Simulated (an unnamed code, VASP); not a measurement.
## Cross-check of GaSe between VASP and the unnamed code

Aim: how closely do two programs agree when they are given the same cell, functional and k mesh? The cell is taken from a series of runs on this material, whose earlier steps may have relaxed, scaled, displaced or heated it; both programs get it as it stands.

Calculated with the unnamed code; plane waves, with VASP 6.6.1 beside it; PBEsol.

### 1. Starting point

Symmetry: P6_3/mmc, No. 194, hexagonal system. The conventional cell has a = 3.742 Å, b = 3.742 Å, c = 15.919 Å, α = 90.00°, β = 90.00°, γ = 120.00°. Nearest to Ga lie 1 Ga at 2.32 Å and 3 Se at 2.48 Å. Se has 3 Ga at 2.48 Å nearest. Farther neighbours and most contacts between anions are not listed.

Structure file:

```cif
data_structure
_symmetry_space_group_name_H-M 'P6_3/mmc'
_symmetry_Int_Tables_number 194
_cell_length_a 3.7420
_cell_length_b 3.7420
_cell_length_c 15.9190
_cell_angle_alpha 90.000
_cell_angle_beta 90.000
_cell_angle_gamma 120.000
_cell_volume 193.04
loop_
_atom_site_label
_atom_site_type_symbol
_atom_site_symmetry_multiplicity
_atom_site_Wyckoff_symbol
_atom_site_fract_x
_atom_site_fract_y
_atom_site_fract_z
_atom_site_occupancy
Ga1 Ga 4 f 0.33333 0.66667 0.17700 1
Se1 Se 4 f 0.33333 0.66667 0.60000 1
```

### 2. VASP: dielectric response, PBEsol

The response to a field tests empty states and converges slowly with the mesh.

Lines of VASP's logs that name or quote its potential files are left out.

Input file INCAR:

```
SYSTEM = GaSe
PREC = Accurate
ENCUT = 400
EDIFF = 1E-08
NELM = 120
ISMEAR = 0
SIGMA = 0.01
LREAL = .FALSE.
ALGO = Normal
GGA = PS
NBANDS = 47
LORBIT = 11
LWAVE = .FALSE.
LCHARG = .FALSE.
ISIF = 2
LEPSILON = .TRUE.
LASPH = .TRUE.
GGA_COMPAT = .FALSE.
EFERMI = MIDGAP
KPAR = 2
```

Input file POSCAR:

```
GaSe
1.0
    3.7420000000      0.0000000000      0.0000000000
   -1.8710000000      3.2406670610      0.0000000000
    0.0000000000      0.0000000000     15.9190000000
Ga Se
4 4
Direct
    0.3333333333      0.6666666667      0.1770000000
    0.6666666667      0.3333333333      0.6770000000
    0.3333333333      0.6666666667      0.3230000000
    0.6666666667      0.3333333333      0.8230000000
    0.3333333333      0.6666666667      0.6000000000
    0.6666666667      0.3333333333      0.1000000000
    0.3333333333      0.6666666667      0.9000000000
    0.6666666667      0.3333333333      0.4000000000
```

Input file KPOINTS:

```
Automatic mesh
0
Gamma
7 7 2
0 0 0
```

The projector-augmented-wave data sets are Ga_d and Se (PBE family, release 64).

On the command line:

```bash
> mpirun -np 2 vasp_std
```

Numbers of over 12 decimals in the logs are rounded to 6 here.

Output:

```text
[banner, memory and clock lines left out]
running    2 mpi-ranks, on    1 nodes
 distrk:  each k-point on    1 cores,    2 groups
 distr:  one band on    1 cores,    1 groups

 POSCAR found type information on POSCAR GaSe
 POSCAR found :  2 types and       8 ions
|                                                                             |
|               ----> ADVICE to this user running VASP <----                  |
|                                                                             |
|     You enforced a specific xc type in the INCAR file but a different       |
|     [... a line on the potential file left out ...]
|     I HOPE YOU KNOW WHAT YOU ARE DOING!                                     |
|                                                                             |

 LDA part: xc-table for (Slater+PW92), standard interpolation
 POSCAR, INCAR and KPOINTS ok, starting setup
 FFT: planning ... GRIDC
 FFT: planning ... GRID_SOFT
 FFT: planning ... GRID
 WAVECAR not read
 entering main loop
       N       E                     dE             d eps       ncg     rms          rms(c)
DAV:   1     0.657372971512E+03    0.65737E+03   -0.30086E+04  1630   0.194E+03
DAV:   2     0.745911143922E+02   -0.58278E+03   -0.56159E+03  1644   0.549E+02
DAV:   3    -0.270530721254E+02   -0.10164E+03   -0.97670E+02  1767   0.162E+02
DAV:   4    -0.335299536800E+02   -0.64769E+01   -0.64337E+01  1896   0.444E+01
DAV:   5    -0.337106657594E+02   -0.18071E+00   -0.18044E+00  1724   0.716E+00    0.758E+00
DAV:   6    -0.332174363955E+02    0.49323E+00   -0.73776E-01  2217   0.138E+01    0.447E+00
DAV:   7    -0.331040904143E+02    0.11335E+00   -0.60539E-01  1727   0.420E+00    0.626E-01
DAV:   8    -0.331067813020E+02   -0.26909E-02   -0.99719E-02  1714   0.297E+00    0.399E-01
DAV:   9    -0.331071151082E+02   -0.33381E-03   -0.95688E-03  1828   0.815E-01    0.126E-01
DAV:  10    -0.331070034527E+02    0.11166E-03   -0.21565E-03  1866   0.281E-01    0.592E-02
DAV:  11    -0.331071155912E+02   -0.11214E-03   -0.45138E-04  1776   0.113E-01    0.274E-02
DAV:  12    -0.331071292087E+02   -0.13617E-04   -0.48555E-05  1875   0.533E-02    0.207E-02
DAV:  13    -0.331071324667E+02   -0.32581E-05   -0.12720E-05  1863   0.167E-02    0.346E-03
DAV:  14    -0.331071319717E+02    0.49501E-06   -0.27147E-06  1946   0.172E-02    0.202E-03
DAV:  15    -0.331071320735E+02   -0.10178E-06   -0.39593E-07  1823   0.410E-03    0.712E-04
DAV:  16    -0.331071320979E+02   -0.24391E-07   -0.14175E-07  1770   0.309E-03    0.230E-04
DAV:  17    -0.331071320798E+02    0.18052E-07   -0.16193E-08  1335   0.808E-04    0.141E-04
DAV:  18    -0.331071320755E+02    0.43710E-08   -0.25098E-09  1039   0.308E-04
   1 F= -.33107132E+02 E0= -.33107132E+02  d E =0.000000E+00
 Linear response reoptimize wavefunctions to high precision
DAV:   1    -0.331071320769E+02   -0.14497E-08   -0.71953E-10  1025   0.204E-04
DAV:   2    -0.331071320769E+02    0.21828E-10   -0.21456E-10  1025   0.105E-04
 Linear response G [H, r] |phi>, progress :
  Direction:   1
       N       E                     dE             d eps       ncg     rms
RMM:   1    -0.159867019869E+03   -0.15987E+03    0.11691E+03  1694   0.303E+02
RMM:   2    -0.187410896429E+03   -0.27544E+02   -0.48130E+02  2839   0.650E+01
RMM:   3    -0.197952234449E+03   -0.10541E+02   -0.61969E+01  2967   0.197E+01
RMM:   4    -0.198703635485E+03   -0.75140E+00   -0.42879E+00  3001   0.556E+00
RMM:   5    -0.198755453524E+03   -0.51818E-01   -0.56408E-01  3072   0.159E+00
RMM:   6    -0.198766779702E+03   -0.11326E-01   -0.11351E-01  3132   0.623E-01
RMM:   7    -0.198768605077E+03   -0.18254E-02   -0.19824E-02  3260   0.224E-01
RMM:   8    -0.198769083781E+03   -0.47870E-03   -0.50187E-03  3374   0.973E-02
RMM:   9    -0.198769137053E+03   -0.53271E-04   -0.96311E-04  3542   0.430E-02
RMM:  10    -0.198769181630E+03   -0.44577E-04   -0.42326E-04  3546   0.233E-02
RMM:  11    -0.198769191305E+03   -0.96747E-05   -0.21441E-04  3626   0.142E-02
RMM:  12    -0.198769186907E+03    0.43983E-05   -0.90021E-05  3575   0.105E-02
RMM:  13    -0.198769191134E+03   -0.42276E-05   -0.10108E-04  3508   0.876E-03
RMM:  14    -0.198769189780E+03    0.13544E-05   -0.78250E-05  3410   0.798E-03
RMM:  15    -0.198769187165E+03    0.26152E-05   -0.48842E-05  3289   0.758E-03
RMM:  16    -0.198769190757E+03   -0.35923E-05   -0.82233E-05  3260   0.739E-03
RMM:  17    -0.198769189227E+03    0.15299E-05   -0.66844E-05  3213   0.728E-03
 Linear response G [H, r] |phi>, progress :
  Direction:   2
       N       E                     dE             d eps       ncg     rms
RMM:   1    -0.160929124821E+03   -0.16093E+03    0.10199E+03  1745   0.300E+02
RMM:   2    -0.216712840001E+03   -0.55784E+02   -0.47360E+02  2861   0.638E+01
RMM:   3    -0.227211780968E+03   -0.10499E+02   -0.63486E+01  2943   0.189E+01
[...]
RMM:  11    -0.215751359581E+03   -0.10998E-03    0.59033E-03  3612   0.932E-03
RMM:  12    -0.215751226524E+03    0.13306E-03    0.72477E-03  3526   0.721E-03
RMM:  13    -0.215751199052E+03    0.27473E-04    0.75109E-03  3439   0.660E-03
RMM:  14    -0.215751161748E+03    0.37303E-04    0.77460E-03  3357   0.629E-03
RMM:  15    -0.215751105873E+03    0.55875E-04    0.83115E-03  3280   0.616E-03
RMM:  16    -0.215751095459E+03    0.10414E-04    0.82681E-03  3234   0.611E-03
[...]
Linear response to external field (no local field effect), progress :
  Direction:   3
       N       E                     dE             d eps       ncg     rms          rms(c)
RMM:   1    -0.824433815401E+00   -0.82443E+00    0.15959E+01  1700   0.107E+01
RMM:   2    -0.457185819696E+01   -0.37474E+01   -0.22882E+00  2840   0.273E+00
RMM:   3    -0.463777896280E+01   -0.65921E-01   -0.17472E-01  2987   0.660E-01
RMM:   4    -0.464137764696E+01   -0.35987E-02   -0.14813E-02  3006   0.194E-01
RMM:   5    -0.464187523797E+01   -0.49759E-03   -0.29670E-03  3002   0.675E-02
RMM:   6    -0.464196826714E+01   -0.93029E-04   -0.42197E-04  3051   0.259E-02
RMM:   7    -0.464199195018E+01   -0.23683E-04   -0.93612E-05  3044   0.966E-03
RMM:   8    -0.464199468638E+01   -0.27362E-05   -0.95884E-06  3026   0.384E-03
RMM:   9    -0.464199544494E+01   -0.75856E-06   -0.27418E-06  2888   0.157E-03
RMM:  10    -0.464199550800E+01   -0.63056E-07   -0.19613E-07  2614   0.728E-04
RMM:  11    -0.464199553371E+01   -0.25710E-07   -0.17012E-07  2370   0.394E-04
RMM:  12    -0.464199554264E+01   -0.89341E-08   -0.88188E-07  1966   0.279E-04
RMM:  13    -0.464199554789E+01   -0.52525E-08   -0.14215E-06  1730   0.242E-04
RMM:  14    -0.464199554529E+01    0.26027E-08   -0.72132E-08  1667   0.232E-04
 change of polarisation eV/A/(eV/A) component  3 :    -0.000     0.000     9.284
 dielectric tensor                  component  3 :    -0.000     0.000     9.703
 Linear response to external field, progress :
  Direction:   1
       N       E                     dE             d eps       ncg     rms          rms(c)
RMM:   1    -0.763042113717E+00   -0.76304E+00    0.18148E+01  3363   0.109E+01
RMM:   2    -0.461222508628E+01   -0.38492E+01   -0.13898E+00  5721   0.275E+00    0.330E+00
RMM:   3    -0.444943620840E+01    0.16279E+00   -0.32628E-01  5640   0.164E+00    0.183E+00
RMM:   4    -0.460416748719E+01   -0.15473E+00   -0.31054E-01  5671   0.183E+00    0.319E-01
RMM:   5    -0.463106274066E+01   -0.26895E-01   -0.25648E-02  5541   0.533E-01    0.134E-01
RMM:   6    -0.464858808611E+01   -0.17525E-01   -0.38295E-03  5761   0.215E-01    0.349E-02
RMM:   7    -0.464908414532E+01   -0.49606E-03   -0.34308E-04  5695   0.655E-02    0.134E-02
RMM:   8    -0.465160847863E+01   -0.25243E-02   -0.88992E-05  5775   0.243E-02    0.380E-03
RMM:   9    -0.465105718970E+01    0.55129E-03   -0.11736E-05  5899   0.762E-03    0.112E-03
RMM:  10    -0.465100412245E+01    0.53067E-04   -0.11747E-05  5812   0.299E-03    0.348E-04
RMM:  11    -0.465100117278E+01    0.29497E-05    0.34482E-06  5818   0.118E-03    0.139E-04
RMM:  12    -0.465100495509E+01   -0.37823E-05   -0.45315E-07  6166   0.550E-04    0.263E-05
RMM:  13    -0.465100557510E+01   -0.62002E-06    0.10368E-06  5548   0.303E-04    0.241E-05
RMM:  14    -0.465100572477E+01   -0.14966E-06   -0.30684E-07  4113   0.231E-04    0.874E-06
 change of polarisation eV/A/(eV/A) component  1 :     8.621    -1.837    -0.000
 dielectric tensor                  component  1 :     9.081    -1.722    -0.000
 Linear response to external field, progress :
  Direction:   2
       N       E                     dE             d eps       ncg     rms          rms(c)
RMM:   1    -0.768965870230E+00   -0.76897E+00    0.18089E+01  3407   0.107E+01
RMM:   2    -0.461389131721E+01   -0.38449E+01   -0.13714E+00  5773   0.271E+00    0.330E+00
RMM:   3    -0.444891561583E+01    0.16498E+00   -0.33043E-01  5617   0.165E+00    0.183E+00
RMM:   4    -0.460390772023E+01   -0.15499E+00   -0.31137E-01  5719   0.183E+00    0.321E-01
RMM:   5    -0.462905007012E+01   -0.25142E-01   -0.24291E-02  5438   0.522E-01    0.120E-01
RMM:   6    -0.464843660369E+01   -0.19387E-01   -0.32084E-03  5782   0.208E-01    0.357E-02
RMM:   7    -0.464887279308E+01   -0.43619E-03   -0.35796E-04  5574   0.652E-02    0.127E-02
RMM:   8    -0.465129119561E+01   -0.24184E-02   -0.89213E-05  5633   0.263E-02    0.266E-03
RMM:   9    -0.465101155118E+01    0.27964E-03   -0.19967E-05  5837   0.877E-03    0.114E-03
RMM:  10    -0.465100882913E+01    0.27220E-05   -0.86308E-06  5602   0.355E-03    0.428E-04
RMM:  11    -0.465100213059E+01    0.66985E-05   -0.42233E-06  5944   0.153E-03    0.163E-04
RMM:  12    -0.465100117011E+01    0.96048E-06   -0.15859E-06  6187   0.669E-04    0.534E-05
RMM:  13    -0.465100279122E+01   -0.16211E-05   -0.92109E-07  5727   0.346E-04    0.124E-05
RMM:  14    -0.465100219753E+01    0.59369E-06   -0.12384E-06  4612   0.250E-04    0.478E-06
 change of polarisation eV/A/(eV/A) component  2 :    -1.833     8.621    -0.000
 dielectric tensor                  component  2 :    -1.718     9.081    -0.000
 Linear response to external field, progress :
  Direction:   3
       N       E                     dE             d eps       ncg     rms          rms(c)
RMM:   1    -0.824433815401E+00   -0.82443E+00    0.15959E+01  1700   0.107E+01
RMM:   2    -0.456871899210E+01   -0.37443E+01   -0.22568E+00  2836   0.273E+00    0.402E+00
RMM:   3    -0.361904031109E+01    0.94968E+00   -0.11929E+00  2837   0.250E+00    0.150E+00
RMM:   4    -0.357230758685E+01    0.46733E-01   -0.50100E-01  2696   0.162E+00    0.772E-01
RMM:   5    -0.362331496310E+01   -0.51007E-01   -0.67667E-02  2968   0.802E-01    0.197E-01
RMM:   6    -0.364231438189E+01   -0.18999E-01   -0.25556E-02  2701   0.333E-01    0.130E-01
RMM:   7    -0.364937730235E+01   -0.70629E-02   -0.65883E-03  2571   0.188E-01    0.468E-02
RMM:   8    -0.365377213287E+01   -0.43948E-02    0.50519E-04  2853   0.772E-02    0.172E-02
RMM:   9    -0.365398782052E+01   -0.21569E-03   -0.75735E-04  2796   0.317E-02    0.361E-03
RMM:  10    -0.365419866611E+01   -0.21085E-03   -0.21917E-05  2718   0.104E-02    0.979E-04
RMM:  11    -0.365413402778E+01    0.64638E-04    0.34773E-04  2867   0.440E-03    0.843E-04
RMM:  12    -0.365417479067E+01   -0.40763E-04    0.19809E-04  2872   0.211E-03    0.141E-04
RMM:  13    -0.365416276397E+01    0.12027E-04    0.35934E-04  2884   0.114E-03    0.784E-05
RMM:  14    -0.365416461303E+01   -0.18491E-05    0.38348E-04  2950   0.644E-04    0.490E-05
RMM:  15    -0.365416163919E+01    0.29738E-05    0.40060E-04  2627   0.358E-04    0.178E-05
RMM:  16    -0.365416282980E+01   -0.11906E-05    0.39179E-04  2023   0.245E-04    0.124E-05
RMM:  17    -0.365414300827E+01    0.19822E-04    0.54472E-04  1765   0.225E-04    0.316E-06
 change of polarisation eV/A/(eV/A) component  3 :    -0.000     0.000     6.827
 dielectric tensor                  component  3 :    -0.000     0.000     7.400
 Born effective charges drift removed
```

From OUTCAR (step 2):

```text
ion  position               nearest neighbor table
   1  0.333  0.667  0.177-   3 2.32   6 2.48   6 2.48   6 2.48
   2  0.667  0.333  0.677-   4 2.32   5 2.48   5 2.48   5 2.48
   3  0.333  0.667  0.323-   1 2.32   8 2.48   8 2.48   8 2.48
   4  0.667  0.333  0.823-   2 2.32   7 2.48   7 2.48   7 2.48
   5  0.333  0.667  0.600-   2 2.48   2 2.48   2 2.48
   6  0.667  0.333  0.100-   1 2.48   1 2.48   1 2.48
   7  0.333  0.667  0.900-   4 2.48   4 2.48   4 2.48
   8  0.667  0.333  0.400-   3 2.48   3 2.48   3 2.48

  LATTYP: Found a hexagonal cell.
 ALAT       =     3.7420000000
 C/A-ratio  =     4.2541421700

 Subroutine GETGRP returns: Found 24 space group operations
 (whereof 12 operations were pure point group operations)

The static configuration has the point symmetry D_3d.
 The point group associated with its full space group is D_6h.

 Found     16 irreducible k-points:

   k-points           NKPTS =     16   k-points in BZ     NKDIM =     16   number of bands    NBANDS=     47

   dimension x,y,z NGX =    24 NGY =   24 NGZ =  108
   dimension x,y,z NGXF=    48 NGYF=   48 NGZF=  216

   ENCUT  =  400.0 eV  29.40 Ry    5.42 a.u.   6.10  6.10 25.96*2*pi/ulx,y,z

   NELECT =      76.0000    total number of electrons

 k-points in reciprocal lattice and weights: Automatic mesh
   0.00000000  0.00000000  0.00000000       0.010
   0.14285714  0.00000000  0.00000000       0.061
   0.28571429 -0.00000000  0.00000000       0.061
   0.42857143  0.00000000  0.00000000       0.061
   0.14285714  0.14285714  0.00000000       0.061
   0.28571429  0.14285714  0.00000000       0.122
   0.42857143  0.14285714  0.00000000       0.061
   0.28571429  0.28571429  0.00000000       0.061
   0.00000000  0.00000000  0.50000000       0.010
[...]
0.42857143  0.14285714  0.50000000       0.061
   0.28571429  0.28571429  0.50000000       0.061

 average (electrostatic) potential at core
       1 -66.8698       2 -66.8698       3 -66.8698       4 -66.8698       5 -54.8334
       6 -54.8334       7 -54.8334       8 -54.8334

  Total       -1.1853958     -1.1853958      2.3067143      0.0000000      0.0000000     -0.0000000
  in kB       -9.8382983     -9.8382983     19.1447813      0.0000000      0.0000000     -0.0000000
  external PRESSURE =      -0.1772718 kB  Pullay stress =       0.0000000 kB

  energy-cutoff  :      400.00
  volume of cell :      193.04
      direct lattice vectors                 reciprocal lattice vectors
     3.742000000  0.000000000  0.000000000     0.267236772  0.154289222  0.000000000
    -1.871000000  3.240667061  0.000000000     0.000000000  0.308578444  0.000000000
     0.000000000  0.000000000 15.919000000     0.000000000  0.000000000  0.062818016

 POSITION                                       TOTAL-FORCE (eV/Angst)
 -----------------------------------------------------------------------------------
     -0.00000      2.16044      2.81766        -0.000000      0.000000     -1.211851
      1.87100      1.08022     10.77716         0.000000     -0.000000     -1.211851
     -0.00000      2.16044      5.14184         0.000000      0.000000      1.211851
      1.87100      1.08022     13.10134         0.000000     -0.000000      1.211851
     -0.00000      2.16044      9.55140        -0.000000     -0.000000      0.396540
      1.87100      1.08022      1.59190        -0.000000      0.000000      0.396540
     -0.00000      2.16044     14.32710         0.000000     -0.000000     -0.396540
      1.87100      1.08022      6.36760        -0.000000      0.000000     -0.396540
 -----------------------------------------------------------------------------------
    total drift:                                0.000000     -0.000000      0.000000

 MACROSCOPIC STATIC DIELECTRIC TENSOR (including local field effects in DFT)
 ------------------------------------------------------
           9.081233     0.000000    -0.000000
           0.000000     9.081233     0.000000
           0.000000    -0.000000     7.399867
 ------------------------------------------------------

 PIEZOELECTRIC TENSOR (including local field effects)  for field in x, y, z        (C/m^2)
          XX          YY          ZZ          XY          YZ          ZX
  --------------------------------------------------------------------------------
  x     0.00000     0.00000     0.00000     0.00000     0.00000     0.00000
  y     0.00000     0.00000     0.00000     0.00000     0.00000     0.00000
  z     0.00000     0.00000     0.00000     0.00000     0.00000     0.00000

 BORN EFFECTIVE CHARGES (including local field effects) (in |e|, cummulative output)
 ---------------------------------------------------------------------------------
 ion    1
    1     2.23169     0.00000     0.00000
    2     0.00000     2.23169    -0.00000
    3    -0.00000     0.00000     0.86323
 ion    2
    1     2.23169     0.00000     0.00000
    2     0.00000     2.23169     0.00000
    3     0.00000    -0.00000     0.86323
 ion    3
    1     2.23169     0.00000    -0.00000
    2     0.00000     2.23169     0.00000
    3    -0.00000    -0.00000     0.86323
 ion    4
    1     2.23169     0.00000     0.00000
    2     0.00000     2.23169    -0.00000
    3    -0.00000     0.00000     0.86323
 ion    5
    1    -2.23169     0.00000    -0.00000
    2     0.00000    -2.23169     0.00000
    3    -0.00000    -0.00000    -0.86323
 ion    6
    1    -2.23169     0.00000     0.00000
    2     0.00000    -2.23169    -0.00000
    3    -0.00000     0.00000    -0.86323
 ion    7
    1    -2.23169     0.00000     0.00000
    2     0.00000    -2.23169    -0.00000
    3    -0.00000     0.00000    -0.86323
 ion    8
    1    -2.23169     0.00000     0.00000
    2     0.00000    -2.23169     0.00000
    3    -0.00000    -0.00000    -0.86323
```

### Rerun: too coarse a k mesh for the dielectric tensor

The dielectric tensor of VASP's dielectric run in step 2 comes from a 7×7×2 mesh. It converges far more slowly with the k mesh than the energy does, because the transitions with the least energy weigh most and often lie in a small part of the zone. VASP doesn't warn of that, so only denser meshes can show it.

The rerun has a denser mesh. Changes to INCAR:

```diff
-KPAR = 2
+KPAR = 4
```

KPOINTS:

```
Automatic mesh
0
Gamma
14 14 4
0 0 0
```

KPAR shares the k points among the ranks and VASP rounds the bands to 48 for these ranks. The runs of the test:

| run | k mesh | ε∞ xx | ε∞ zz | Born charge xx of the first Ga (e) | Born charge xx of the first Se (e) |
| --- | --- | --- | --- | --- | --- |
| first run | 7×7×2 | 9.081 | 7.400 | 2.232 | -2.232 |
| the same again | 7×7×2 | 9.081 | 7.400 | 2.232 | -2.232 |
| test | 11×11×3 | 8.606 | 6.874 | 2.177 | -2.177 |
| rerun | 14×14×4 | 8.570 | 6.800 | 2.174 | -2.174 |

The series hasn't fully settled: in its last step ε∞ zz goes from 6.874 to 6.800 (-1.1 %), so the rerun is still uncertain by at least that much. The first run was on 2 MPI ranks of Intel Xeon Platinum 8488C (Sapphire Rapids), shared host. The new runs used another build of VASP 6.6.1, on 32 MPI ranks of AMD EPYC (Zen 5) in a virtual machine, shared host.

ε∞ xx goes from 9.081 to 8.570 (-5.6 %), ε∞ zz goes from 7.400 to 6.800 (-8.1 %) and the Born charge xx of the first Ga goes from 2.232 to 2.174 e (-2.6 %). These values supersede the first ones. Other numbers and conclusions above still rest on the first settings, and may be off too.

[end of part 1 of 2]

[Lines on the potential files, build, host, timing and source positions are cut from VASP's logs without a mark.]

[Logs are printed without paths, hosts, clocks, repeated set-up lines and the standing remarks that a program may print on its own settings, such as how far it seeks lower states.]

[Hosts, paths, dates, database ids (printed as entryN), source tags and the programs' standing remarks are cut or masked in the printed files.]

[VASP runs that did not converge can be left out without a line of their own.]
